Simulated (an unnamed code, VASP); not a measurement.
# Cross-check of Se between VASP and the unnamed code, part 2 of 2

Wanted: the spread between two codes on one cell, functional and k mesh. The cell is taken from a series of VASP runs on this material, whose earlier steps may have relaxed, scaled or displaced it; both programs get it as it stands. Valence electrons are named where the data sets of a main pair hold unlike numbers.

VASP 6.6.1 and the unnamed code.

So far: Starting point; the unnamed code: band structure, HSE06.

## (3) VASP: band structure, HSE06

Level of this step: HSE06; plane waves and PAW (Se) (VASP).

The same cell, functional, mesh and smearing now go to VASP, with its own data sets.

Lines of VASP's logs that name or quote its potential files are left out.

The run reads the wave functions of an earlier VASP run, which isn't shown here.

INCAR

```
SYSTEM = Se
PREC = Accurate
ENCUT = 400
EDIFF = 1E-06
NELM = 100
ISMEAR = 0
SIGMA = 0.02
LREAL = .FALSE.
ALGO = Normal
LHFCALC = .TRUE.
AEXX = 0.25
GGA = PE
HFSCREEN = 0.2
LASPH = .TRUE.
NBANDS = 15
PRECFOCK = Fast
LORBIT = 11
LWAVE = .FALSE.
LCHARG = .FALSE.
KPAR = 4
ISIF = 2
```

POSCAR

```
Se
1.0
    4.3551700620      0.0000000000      0.0000000000
   -2.1775850310      3.7716879110      0.0000000000
    0.0000000000      0.0000000000      4.9494500000
Se
3
Direct
    0.2329604053      0.0000000000      0.1666666670
    0.0000000000      0.2329604053      0.8333333330
    0.7670395947      0.7670395947      0.5000000000
```

KPOINTS

```
Automatic mesh
0
Gamma
4 4 4
0 0 0
```

KPOINTS_OPT

```
Line mode
8
Line-mode
Reciprocal
  0.00000000   0.00000000   0.00000000 GAMMA
  0.50000000   0.00000000   0.00000000 M

  0.50000000   0.00000000   0.00000000 M
  0.33333333   0.33333333   0.00000000 K

  0.33333333   0.33333333   0.00000000 K
  0.00000000   0.00000000   0.00000000 GAMMA

  0.00000000   0.00000000   0.00000000 GAMMA
  0.00000000   0.00000000   0.50000000 A

  0.00000000   0.00000000   0.50000000 A
  0.50000000   0.00000000   0.50000000 L

  0.50000000   0.00000000   0.50000000 L
  0.33333333   0.33333333   0.50000000 H

  0.33333333   0.33333333   0.50000000 H
  0.00000000   0.00000000   0.50000000 A

  0.50000000   0.00000000   0.50000000 L
  0.50000000   0.00000000   0.00000000 M

  0.33333333   0.33333333   0.00000000 K
  0.33333333   0.33333333   0.50000000 H
```

The projector-augmented-wave data sets are Se (PBE family, release 64).

Command:

```bash
$ mpirun -np 4 vasp_std
```

Numbers of over 12 decimals in the logs are rounded to 6 here.

Log:

```text
[banner, memory and clock lines left out]
running    4 mpi-ranks, on    1 nodes
 distrk:  each k-point on    1 cores,    4 groups
 distr:  one band on    1 cores,    1 groups

 POSCAR found type information on POSCAR Se
 POSCAR found :  1 types and       3 ions
 LDA part: xc-table for (Slater+PW92), standard interpolation
 found WAVECAR, reading the header
 POSCAR, INCAR and KPOINTS ok, starting setup
 FFT: planning ... GRIDC
 FFT: planning ... GRID_SOFT
 FFT: planning ... GRID
 reading WAVECAR
 the WAVECAR file was read successfully
 initial charge from wavefunction
 entering main loop
       N       E                     dE             d eps       ncg     rms          rms(c)
DAV:   1    -0.132394242208E+02   -0.13239E+02   -0.70867E-01   390   0.606E+00    0.198E+00
DAV:   2    -0.132498674078E+02   -0.10443E-01   -0.32693E-02   397   0.106E+00    0.128E+00
DAV:   3    -0.132474156062E+02    0.24518E-02   -0.25230E-03   509   0.298E-01    0.737E-01
DAV:   4    -0.132465699978E+02    0.84561E-03   -0.80327E-04   488   0.179E-01    0.390E-01
DAV:   5    -0.132463252346E+02    0.24476E-03   -0.19056E-04   474   0.906E-02    0.210E-01
DAV:   6    -0.132462516238E+02    0.73611E-04   -0.47362E-05   467   0.461E-02    0.115E-01
DAV:   7    -0.132462302232E+02    0.21401E-04   -0.14190E-05   467   0.255E-02    0.623E-02
DAV:   8    -0.132462246300E+02    0.55932E-05   -0.45172E-06   460   0.146E-02    0.336E-02
DAV:   9    -0.132462235425E+02    0.10875E-05   -0.13404E-06   265   0.830E-03    0.183E-02
DAV:  10    -0.132462235801E+02   -0.37647E-07   -0.55348E-07   272   0.571E-03
   1 F= -.13246224E+02 E0= -.13246224E+02  d E =-.965812E-26
 Start KPOINTS_OPT (optional k-point list driver)
k-point batch [1-13\72]
       N       E                     dE             ncg
DAV:   1     0.992986442531E+02   -0.37189E+04      390
DAV:   2    -0.979301495386E+03   -0.10786E+04      488
DAV:   3    -0.109541396443E+04   -0.11611E+03      460
DAV:   4    -0.109731401591E+04   -0.19001E+01      523
DAV:   5    -0.109732973088E+04   -0.15715E-01      495
DAV:   6    -0.109732985299E+04   -0.12211E-03      474
DAV:   7    -0.109732985447E+04   -0.14822E-05      409
DAV:   8    -0.109732985453E+04   -0.58396E-07      363
[...]
k-point batch [66-72\72]
       N       E                     dE             ncg
DAV:   1     0.261318979877E+04   -0.38438E+04      210
DAV:   2     0.205894926993E+04   -0.55424E+03      280
DAV:   3     0.200361980105E+04   -0.55329E+02      231
DAV:   4     0.200275372620E+04   -0.86607E+00      280
DAV:   5     0.200274579819E+04   -0.79280E-02      259
DAV:   6     0.200274573236E+04   -0.65828E-04      252
DAV:   7     0.200274573167E+04   -0.69292E-06      203
```

Hardware: 4 MPI ranks of Intel Xeon 6975P-C (Granite Rapids), shared host.

From OUTCAR (step 3):

```text
ion  position               nearest neighbor table
   1  0.233  0.000  0.167-   3 2.41   2 2.41
   2  0.000  0.233  0.833-   3 2.41   1 2.41
   3  0.767  0.767  0.500-   2 2.41   1 2.41

  LATTYP: Found a hexagonal cell.
 ALAT       =     4.3551700620
 C/A-ratio  =     1.1364538995

 Subroutine GETGRP returns: Found  6 space group operations
 (whereof  2 operations were pure point group operations)

The static configuration has the point symmetry C_2 .
 The point group associated with its full space group is D_3 .

 Found     13 irreducible k-points:

   k-points           NKPTS =     13   k-points in BZ     NKDIM =     64   number of bands    NBANDS=     15

   dimension x,y,z NGX =    28 NGY =   28 NGZ =   32
   dimension x,y,z NGXF=    56 NGYF=   56 NGZF=   64

   ENCUT  =  400.0 eV  29.40 Ry    5.42 a.u.   7.10  7.10  8.07*2*pi/ulx,y,z

   NELECT =      18.0000    total number of electrons

 k-points in reciprocal lattice and weights: Automatic mesh
   0.00000000  0.00000000  0.00000000       0.016
   0.25000000  0.00000000  0.00000000       0.094
   0.50000000  0.00000000  0.00000000       0.047
   0.25000000  0.25000000  0.00000000       0.094
   0.00000000  0.00000000  0.25000000       0.031
   0.25000000  0.00000000  0.25000000       0.094
   0.00000000  0.25000000  0.25000000       0.094
   0.50000000  0.00000000  0.25000000       0.094
   0.25000000  0.25000000  0.25000000       0.188
   0.00000000  0.00000000  0.50000000       0.016
   0.25000000  0.00000000  0.50000000       0.094
   0.50000000  0.00000000  0.50000000       0.047
   0.25000000  0.25000000  0.50000000       0.094

  exchange ACFDT corr.  =         0.00000000  see jH, gK, PRB 81, 115126

 average (electrostatic) potential at core
       1 -52.5834       2 -52.5834       3 -52.5834

 E-fermi :   2.3987

 k-point     1 :       0.0000    0.0000    0.0000
  band No.  band energies     occupation
    ...
      5      -1.7342      2.00000
      6      -1.7342      2.00000
      7      -0.0821      2.00000
      8      -0.0821      2.00000
      9       1.5691      2.00000
     10       4.8132      0.00000
     11       4.8132      0.00000
     12       5.0103      0.00000
     13       9.4354      0.00000
     14       9.6147      0.00000
    ...

 k-point     2 :       0.2500    0.0000    0.0000
  band No.  band energies     occupation
    ...
      5      -2.3774      2.00000
      6      -1.7326      2.00000
      7       0.0349      2.00000
      8       0.4984      2.00000
      9       1.2191      2.00000
     10       4.7461      0.00000
     11       4.8629      0.00000
     12       5.6413      0.00000
     13       8.9331      0.00000
     14       9.4617      0.00000
    ...

 k-point     3 :       0.5000    0.0000    0.0000
  band No.  band energies     occupation
    ...
      5      -2.7872      2.00000
      6      -1.6250      2.00000
      7      -0.9664      2.00000
      8       0.3939      2.00000
      9       1.0541      2.00000
     10       4.8008      0.00000
     11       5.1244      0.00000
     12       7.1545      0.00000
     13       8.1549      0.00000
     14      10.9494      0.00000
    ...

  Total       -0.4598045     -0.4598045     -0.7701182      0.0000000      0.0000000      0.0000000
  in kB       -9.0612064     -9.0612064    -15.1764492      0.0000000      0.0000000      0.0000000
  external PRESSURE =     -11.0996207 kB  Pullay stress =       0.0000000 kB

  energy-cutoff  :      400.00
  volume of cell :       81.30
      direct lattice vectors                 reciprocal lattice vectors
     4.355170062  0.000000000  0.000000000     0.229612159  0.132566642  0.000000000
    -2.177585031  3.771687911  0.000000000     0.000000000  0.265133283  0.000000000
     0.000000000  0.000000000  4.949450000     0.000000000  0.000000000  0.202042651

 POSITION                                       TOTAL-FORCE (eV/Angst)
 -----------------------------------------------------------------------------------
      1.01458      0.00000      0.82491        -0.658869     -0.000000     -0.000000
     -0.50729      0.87865      4.12454         0.329434     -0.570597      0.000000
      1.67029      2.89303      2.47472         0.329434      0.570597     -0.000000
 -----------------------------------------------------------------------------------
    total drift:                                0.000001      0.000001     -0.000000

  FREE ENERGIE OF THE ION-ELECTRON SYSTEM (eV)
  ---------------------------------------------------
  free  energy   TOTEN  =       -13.2462235801 eV

  energy  without entropy=      -13.2462235801  energy(sigma->0) =      -13.24622358

 total charge
# of ion       s       p       d       tot
------------------------------------------
    1        1.527   2.188   0.054   3.769
    2        1.527   2.188   0.054   3.769
    3        1.527   2.188   0.054   3.769
--------------------------------------------------
tot          4.580   6.564   0.162  11.307

[... 3 further parts left out ...]
```

The k-mesh is coarse for exact exchange; levels may shift by about 0.1 eV on a finer one. The PAW data sets were made with PBE, which is usual practice but a small mismatch for other functionals.

## (4) Side by side

Known differences besides the potentials themselves: exact exchange at q = 0 is treated differently, which shows on coarse meshes; VASP keeps PBE cores, the unnamed code makes them for the functional; the data sets hold 48 valence electrons in the unnamed code (on its default PAW (the set named soft_2) files) and 18 in VASP; the cutoff is 420 eV in the unnamed code and 400 eV in VASP; VASP takes a coarser grid for exact exchange (PRECFOCK = Fast). Total energies have different zeros and are not compared.

Compared:

```
                     quantity  unnamed  VASP  difference
               pressure (GPa)   -0.90  -1.11       +0.21
gap over the path points (eV)   1.712  1.724      -0.012
```

Forces (eV/Å; atoms numbered as in POSCAR):

| atom | unnamed code x, y, z | VASP x, y, z |
| --- | --- | --- |
| Se1 | -0.623, 0.000, 0.000 | -0.659, 0.000, 0.000 |
| Se2 | 0.311, -0.539, 0.000 | 0.329, -0.571, 0.000 |
| Se3 | 0.311, 0.539, 0.000 | 0.329, 0.571, 0.000 |

Levels at points of the path, from each program's valence-band top (eV; 4 filled, then empty):

```csv
k (reciprocal lattice),unnamed code,VASP
0.000 0.000 0.000,-4.00 -2.34 -2.34 -0.69 2.56 2.56 2.75,-3.99 -2.34 -2.34 -0.69 2.56 2.56 2.76
0.429 0.000 0.000,-3.97 -3.04 -1.86 -1.19 2.54 2.84 4.71,-3.95 -3.03 -1.86 -1.19 2.55 2.85 4.70
0.405 0.190 0.000,-3.54 -3.18 -2.38 -1.73 3.12 3.62 4.60,-3.53 -3.17 -2.37 -1.72 3.12 3.62 4.60
0.190 0.190 0.000,-3.73 -2.52 -1.93 -1.43 2.87 3.10 3.64,-3.72 -2.51 -1.92 -1.43 2.87 3.10 3.65
0.000 0.000 0.071,-3.88 -2.38 -2.25 -0.72 2.50 2.51 2.68,-3.87 -2.38 -2.24 -0.72 2.50 2.51 2.70
0.000 0.000 0.429,-3.59 -2.02 -1.66 -1.43 1.71 1.80 1.95,-3.58 -2.02 -1.65 -1.43 1.72 1.81 1.96
0.000 0.000 0.500,-3.62 -1.85 -1.85 -1.39 1.72 1.72 1.93,-3.61 -1.85 -1.85 -1.39 1.73 1.73 1.93
0.429 0.000 0.500,-4.55 -2.25 -1.61 -0.16 2.49 3.33 3.66,-4.54 -2.24 -1.61 -0.16 2.48 3.33 3.66
0.500 0.000 0.500,-4.59 -2.27 -1.63 0.00 2.46 3.40 3.67,-4.58 -2.26 -1.62 0.00 2.44 3.40 3.67
0.381 0.238 0.500,-5.35 -1.16 -0.81 -0.11 1.95 3.31 3.46,-5.33 -1.16 -0.80 -0.11 1.95 3.31 3.46
```

The forces differ by 21 meV/Å r.m.s., which is 5.5 % of the r.m.s. force of 0.380 eV/Å (both taken over all components). Among the levels compared at these points, filled levels agree within 19 meV and empty ones within 14 meV.

## (5) What the set-up changes

Further runs change the set-up of one program: the unnamed code's method, potentials or start, or VASP's data sets, cutoff or form of LDA. The table gives the unnamed code less VASP for each quantity, since a change that brings one quantity closer may part another.

```
                                    run  r.m.s. force difference (meV/Å)  pressure (GPa)  gap over the path points (eV)
                               as above                               21            0.21                         -0.012
                   cores kept as stored                               20            0.20                         -0.011
The unnamed code's larger PAW set (cutoff 580 eV)                               19            0.20                        -0.0045
```

Wall times of the further runs, in the table's order: the unnamed code 41 s and the unnamed code 2.9 min, on 4 threads of Intel Xeon at 2.60GHz (Ice Lake), shared host.

## (6) What came out

```
r.m.s. force difference (band structure, HSE06) : 5.5 % of the r.m.s. force
```

The r.m.s. force difference is 5.5 % of the r.m.s. force (band structure, HSE06), beyond the 3 % picked in this series as the mark of a large difference. The data sets hold unlike numbers of valence electrons (48 in the unnamed code and 18 in VASP), so part of the differences may come from the potentials. Band structure, HSE06, the unnamed code's larger PAW set (cutoff 580 eV): the difference in gap over the path points goes from -0.012 to -0.0045 eV. 1 further pair of this series is not shown here. How closely two codes agree says nothing of how well the functional describes the real material.

[Lines on the potential files, build, host, timing and source positions are cut from VASP's logs without a mark.]

[Logs are printed without paths, hosts, clocks, repeated set-up lines and the standing remarks that a program may print on its own settings, such as how far it seeks lower states.]

[Hosts, paths, dates, database ids (printed as entryN), source tags and the programs' standing remarks are cut or masked in the printed files.]

[VASP runs that did not converge can be left out without a line of their own.]
